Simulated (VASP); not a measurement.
## ScAl4N: relaxation of cell and atoms with PBE

ScAl4N:

```
CELL_PARAMETERS angstrom
0.00000 3.50877 3.50877
3.50877 0.00000 3.50877
3.50877 3.50877 0.00000
ATOMIC_POSITIONS crystal
Sc 0.25000 0.25000 0.25000
Al 0.37538 0.87487 0.87487
Al 0.87487 0.87487 0.37538
Al 0.87487 0.37538 0.87487
Al 0.87487 0.87487 0.87487
N 0.50000 0.50000 0.50000
```

The cell was built from a structure type or drawn by symmetry, and may not be a known phase.

```yaml
Program: VASP 6.6.1
Task: relaxation of cell and atoms
Functional: PBE
Potentials_or_basis: VASP PAW PBE potentials, release 64 (Sc_sv, Al, N)
Cutoff: 600 eV
k_mesh: 4 × 4 × 4
Occupations: gaussian, width 0.1 eV
Spin: no spin polarisation
Dipole_correction: no
Further_INCAR_settings: ALGO = Normal; EDIFF = 1e-07; IBRION = 2; EDIFFG = -0.04; NSW = 90; ISIF = 3
```

- Relaxed volume: 16.99 Å³/atom
- Relaxed cell: a = 5.244 Å, b = 5.244 Å, c = 5.244 Å, α = 60.00°, β = 60.00°, γ = 60.00°
- Space group after relaxing (to 0.1 Å): F-43m (No. 216)
- Energy gained by relaxing: 130.6 meV/atom
- Ionic steps: 5
- Pressure after relaxing: -0.2 GPa
- Largest force after relaxing: 0.016 eV/Å

Forces on the atoms (eV/Å):
```
Sc   0.000  0.000  0.000
Al   0.009 -0.009 -0.009
Al  -0.009 -0.009  0.009
Al  -0.009  0.009 -0.009
Al   0.009  0.009  0.009
N    0.000  0.000  0.000
```

The path:
```tsv
step	energy change (eV)	largest force (eV/Å)	pressure (GPa)	volume (Å³)
1	0.0000	0.6185	18.46	86.40
2	-0.6621	0.2768	-4.77	108.85
3	-0.7829	0.1181	0.17	101.46
4	-0.7828	0.1268	-0.08	101.78
5	-0.7838	0.0159	-0.23	101.95
```

Final structure:
```
Sc Al N
1.0
     0.00000    3.70780    3.70780
     3.70780    0.00000    3.70780
     3.70780    3.70780    0.00000
Sc Al N
1 4 1
Direct
  0.25000 0.25000 0.25000
  0.37132 0.87623 0.87623
  0.87623 0.87623 0.37132
  0.87623 0.37132 0.87623
  0.87623 0.87623 0.87623
  0.50000 0.50000 0.50000
```

Levels at points of the mesh, in eV from the Fermi level:
```
           k point  band 12  band 13  band 14  band 15  band 16  band 17  band 18
(0.00, 0.00, 0.00)    -1.42    -1.42    -0.63    -0.63    -0.23    -0.23    -0.23
(0.50, 0.00, 0.00)    -2.26    -0.51    -0.05    -0.05     1.72     2.26     2.26
(0.50, 0.50, 0.00)    -0.33    -0.33     0.11     0.44     1.26     1.85     1.85
```

Wall time 3.2 min on 1 thread of Intel Xeon 8259CL, on a shared host, peak memory 0.25 GiB.

Caveat: the k points lie up to 0.37 Å⁻¹ apart in the final cell; the volume moved by over 15 % at a fixed basis, so the end points are rough; the highest band isn't always empty, so the run may have too few bands.

Checking the settings:

The output of the VASP run above holds a warning:

```
Your highest band is occupied at some k-points! Unless you are
performing a calculation for an insulator or semiconductor, without
unoccupied bands, you have included TOO FEW BANDS!! Please increase
the parameter NBANDS in file INCAR to ensure that the highest band
is unoccupied at all k-points. It is always recommended to include
a few unoccupied bands to accelerate the convergence of
molecular-dynamics runs (even for insulators or semiconductors),
since the presence of unoccupied bands improves wavefunction
prediction and helps to suppress 'band-crossings'.
```

With 18 bands the highest one wasn't always empty. A run without an empty band can't tell whether further states should be occupied, and if they should, its results are off.

So the calculation was run again with this line in the INCAR, and nothing else changed:

```
NBANDS = 26
```

The warning no longer appears.

|  | first run | second run |
| --- | --- | --- |
| relaxed volume per atom (Å³) | 16.99 | 16.99 |
| relaxed length of the first cell vector (Å) | 5.244 | 5.244 |

Here the values hardly move, which could only be known by checking.

Both runs used VASP 6.6.1, the later one in a build with local bug fixes. The second took 93 s on one core of an Intel Xeon 6975P-C, on a shared host.

The calculation was started with:

```sh
cat potpaw_PBE.64/Sc_sv/POTCAR potpaw_PBE.64/Al/POTCAR potpaw_PBE.64/N/POTCAR > POTCAR
mpirun -np 1 vasp_std > vasp.out
```
